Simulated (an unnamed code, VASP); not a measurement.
**Te2Mo in two plane-wave programs**

Aim: how closely do two programs agree when they are given the same cell, functional and k mesh? The cell is taken from a series of runs on this material, whose earlier steps may have relaxed, scaled, displaced or heated it; both programs get it as it stands.

Main program and level: unnamed code; plane waves, with VASP 6.6.1 beside it; PBEsol.

### Step 1. Set-up

The cell holds 3 atoms: 1 Mo and 2 Te. Its edges and angles: a = 3.561 Å, b = 3.561 Å, c = 31.000 Å, α = 90.0°, β = 90.0°, γ = 120.0°. Vacuum lies along c.

### Step 2. The unnamed code: zone-centre phonons, PBEsol, pair 1

The unnamed code runs on its PAW soft_1 files.

Second derivatives magnify differences that forces hide, and they need a tight electronic threshold.

Input file input.yaml:

```yaml
crystal:
  lattice:
    - [3.5607956091, 0.0, 0.0]
    - [-1.7803978045, 3.0837394551, 0.0]
    - [0.0, 0.0, 31.0]
  atoms:
    - { symbol: Mo, position: [0.3333333333, 0.6666666667, 0.3225806452] }
    - { symbol: Te, position: [0.6666666667, 0.3333333333, 0.3799057035] }
    - { symbol: Te, position: [0.6666666667, 0.3333333333, 0.2652555868] }
  periodic: [true, true, false]
kpoints:
  mp_grid: { grid: [9, 9, 1] }
hamiltonian:
  xc: pbesol
  pseudopotentials: { kind: paw, paw: { folder: soft_1 }, xc_functional: pbe }
scf:
  occupations: { method: fixed }
output:
  eigenvalues: true
phonons:
  method: dfpt
```

Command:

```
> dft run input.yaml --threads 4 --pin off --max-ram 16384MiB --backend cpu --events-out ev --progress --plain --runs-dir out
```

Numbers of over 12 decimals in the logs are rounded to 6 here.

Output:

```text
Warning: crystal.symmetry: narrowed to the stabiliser of the run's FFT grids — unitary ops 12 → 6. A phonons.method: dfpt run fills in the rows of the dynamical matrix that it does not solve by its symmetry operations, which is exact only for operations that map its FFT grids onto themselves: filled in by any other, the frequencies could depend on the order in which like atoms are typed, or, by more than the grids' own error, on where the crystal sits among the grids' points. Excluded: 6 operations. The run can therefore solve more perturbations, solve them on more k-points, or both, and cost more. [rest of the remark cut]
Engine: dft, aarch64-unknown-linux-gnu
Pseudopotentials: kind: paw
Pseudopotential: Mo, paw, valence charge 14, recommended cutoff 420 eV (normal), soft_1/Mo.paw
Pseudopotential: Te, paw, valence charge 16, recommended cutoff 420 eV (normal), soft_1/Te.paw
Functional definition: PBEsol
  exchange = pbesol_x
  correlation = pbesol_c
Crystal: 3 atoms, lattice volume = 340.398 Å³
Basis set: ecut = 420 eV, 6565 PW (Γ), exchange–correlation on 48×48×432 points (8 copies of the dense FFT grid, shifted against one another)
Bands: 28, of which v1, the nominal top of the filled ones, is band 23 counted from 1 (22 counted from 0)
Symmetry: 12 space group operations
k-points: 25 of 81 (irreducible under 2 space group operations, time reversal used)
Non-local potential: Mo, projectors of the file, l = 0: 3, l = 1: 2, l = 2: 2, l = 3: 1
Non-local potential: Te, projectors of the file, l = 0: 2, l = 1: 2, l = 2: 2, l = 3: 1
PAW form: soft (Blöchl's): semilocal exchange-correlation on the pseudo side does not see the compensation charge
PAW frozen core: Mo, regenerated for the run's functional, and the local potential with it (the file was generated under x = pbe(κ = 0.804, μ = 0.219515), c = pbe(β = 0.066725))
PAW frozen core: Te, regenerated for the run's functional, and the local potential with it (the file was generated under x = pbe(κ = 0.804, μ = 0.219515), c = pbe(β = 0.066725))
PAW one-centre angular grid: Mo, 590 points (default); XC on 64 Gauss nodes
PAW one-centre angular grid: Te, 590 points (default); XC on 64 Gauss nodes
Initial density: superposition of atomic densities (neutral atoms: chi_scale 0, normalization atom)
Initial wavefunctions: pseudopotential atomic-orbital guess
Functional: x = pbesol(κ = 0.804, μ = 0.123457), c = pbesol(β = 0.046)
SCF iter   1: F=—  HF=-18702.210558 eV  |F-HF|=—  |Δ(HF+E_count)|=         —  Δρ=2.44e-2  dr2=2.78e0  ethr=3.10e-3  ⟨swp⟩=7.6  Hψ=3567  notcnv=0  defer=70
preconditioner: auto → Resta (q_TF=auto, 1.954 Å⁻¹)  ε∞=2.2  [insulator: Δε(μ)=1.047 eV  Ē_g=7.694 eV  n_scr=18 (ndim 8)  ℏωp=8.5 eV  f_vac=0.746  ε∞_Penn≈2.2  vacuum switching on, ρ_ref=4.3e-3 e/Å³]
SCF iter   2: F=—  HF=-18701.830571 eV  |F-HF|=—  |Δ(HF+E_count)|=   3.80e-1  Δρ=1.58e-2  dr2=3.06e0  ethr=3.10e-3  ⟨swp⟩=4.2  Hψ=1820  notcnv=0  defer=74
SCF iter   3: F=—  HF=-18701.537927 eV  |F-HF|=—  |Δ(HF+E_count)|=   2.93e-1  Δρ=9.71e-3  dr2=5.29e-1  ethr=3.10e-3  ⟨swp⟩=4.1  Hψ=1266  notcnv=0  defer=70
SCF iter   4: F=—  HF=-18701.465329 eV  |F-HF|=—  |Δ(HF+E_count)|=   7.26e-2  Δρ=3.66e-3  dr2=5.05e-2  ethr=1.15e-3  ⟨swp⟩=2.8  Hψ=1163  notcnv=0  defer=75
SCF iter   5: F=—  HF=-18701.457193 eV  |F-HF|=—  |Δ(HF+E_count)|=   8.14e-3  Δρ=5.49e-4  dr2=7.74e-4  ethr=1.10e-4  ⟨swp⟩=3.4  Hψ=1211  notcnv=0  defer=75
SCF iter   6: F=—  HF=-18701.457240 eV  |F-HF|=—  |Δ(HF+E_count)|=   4.69e-5  Δρ=1.51e-4  dr2=1.04e-4  ethr=1.68e-6  ⟨swp⟩=3.5  Hψ=1444  notcnv=0  defer=75
SCF iter   7: F=—  HF=-18701.457245 eV  |F-HF|=—  |Δ(HF+E_count)|=   4.93e-6  Δρ=1.75e-5  dr2=1.32e-6  ethr=2.25e-7  ⟨swp⟩=3.2  Hψ=1226  notcnv=0  defer=75
SCF iter   8: F=—  HF=-18701.457335 eV  |F-HF|=—  |Δ(HF+E_count)|=   8.99e-5  Δρ=7.14e-6  dr2=2.83e-7  ethr=2.87e-9  ⟨swp⟩=4.1  Hψ=1699  notcnv=0  defer=73
SCF iter   9: F=—  HF=-18701.457335 eV  |F-HF|=—  |Δ(HF+E_count)|=   4.21e-8  Δρ=1.45e-6  dr2=1.11e-8  ethr=6.16e-10  ⟨swp⟩=2.8  Hψ=1077  notcnv=0  defer=73
SCF iter  10: F=—  HF=-18701.457335 eV  |F-HF|=—  |Δ(HF+E_count)|=   3.89e-9  Δρ=3.85e-7  dr2=6.46e-10  ethr=2.41e-11  ⟨swp⟩=3.6  Hψ=1531  notcnv=0  defer=73
SCF iter  11: F=-18701.457335 eV  HF=-18701.457335 eV  |F-HF|=3.64e-12  |Δ(HF+E_count)|=  3.35e-10  Δρ=6.95e-8  dr2=3.61e-11  ethr=1.00e-12  ⟨swp⟩=29.1  Hψ=7892  notcnv=0
SCF 1 converged in 11 iterations: F = -18701.457335 eV  dr2 = 3.61e-11
  greatest PAW one-centre occupation: 0.998 electrons in one spin orbital (limit 2), on the Mo atom at site 0 (counted from 0), in its partial waves of l = 0
DFPT response loops at Γ: preconditioner auto → none (the input reference at scf.mixing.eps_inf says where Resta's filter doesn't serve); β = 0.50; Broyden in place of MSR1
SCF converged after 11 iterations
Free energy (F): -18701.457335 eV
Harris-Foulkes:  -18701.457335 eV  (|F-HF|=3.64e-12)
Internal energy: -18701.457335 eV  (E = F + TS)
E sigma→0 (E₀):  -18701.457335 eV
Fermi energy:    -5.013389 eV
--- Per-component energies (eV) ---
  E_band       = -1363.616134
  E_kinetic    = 767.842096
  E_local      = -107636.514610  (includes V_loc(G=0)·N_el)
  E_nonlocal   = 289.182988
  E_hartree    = 53297.295368
  E_xc         = -417.839555
  E_vxc        = -422.495736  (∫ρ·V_xc dr)
  E_paw        = -12343.351290  (= ΣΔE_a)
  E_vpaw       = -956.222155  (= ΣTr[D̂ρ^β])
  E_aug_tail   = 0.000219  (compensation charges beyond the density's cutoff)
  E_ewald      = 47340.968528
  E_core_change = 0.958922  (= ΣΔE_core)
  E_smearing   = -0.000000  (= −TS)
  E_closure    = -0.000000  (closes the sum)
  Σ components = -18701.457335   (vs F -18701.457335, Δ=0.00e0)
--- Band table (eV; the first three rows and the last of 25) ---
  k-point 0: bands = [... 19 lower, -6.5823, -5.9305, -5.9305, -5.3581, -1.9283 (-1.9283°), -1.9283 (-1.9283°), -1.6188, -1.6188, ... 1 higher]
  k-point 1: bands = [... 19 lower, -6.6050, -6.1461, -5.7404, -5.3940, -2.5117, -2.4442, -1.9662, -1.7781, ... 1 higher]
  k-point 2: bands = [... 19 lower, -6.6105, -6.2350, -5.9350, -5.6412, -3.3244, -2.8130, -2.6563, -1.5057, ... 1 higher]
  k-point 24: bands = [... 19 lower, -7.7615, -7.2200, -6.1075, -5.4342, -3.5760, -3.3502, -2.8434, -1.3863, ... 1 higher]
  ° read free of the cell's end (the report's vacuum.weakly_bound_levels)
--- Phonons (Γ-DFPT): 6 representative perturbations + reference, on 25 of 81 k-points (Σ response iterations 25) ---
  ASR residual: 1.368e-4 → 0.000e0 eV/Å²; symmetrization residual: 8.741e-5 eV/Å²
  The last average, over the group as it would stand without the narrowing to the FFT grids, took up to 1.312e-5 eV/Å² of the zone centre's force constants
  ASR residual per site (eV/Å²): 1.37e-4 5.41e-5 5.45e-5
  Γ frequencies (cm⁻¹): 0.00 0.00 0.00 117.10 117.10 172.96 235.03 235.03 292.10
  non-analytic LO–TO correction: not included (Born effective charges unavailable; polar crystals: no LO–TO splitting at Γ)
```

Run time: 54 s. Hardware: 4 threads of Arm Neoverse V1, shared host; peak memory 1.2 GiB.

[end of part 1 of 3]

[Lines on the potential files, build, host, timing and source positions are cut from VASP's logs without a mark.]

[Logs are printed without paths, hosts, clocks, repeated set-up lines and the standing remarks that a program may print on its own settings, such as how far it seeks lower states.]

[Hosts, paths, dates, database ids (printed as entryN), source tags and the programs' standing remarks are cut or masked in the printed files.]

[VASP runs that did not converge can be left out without a line of their own.]
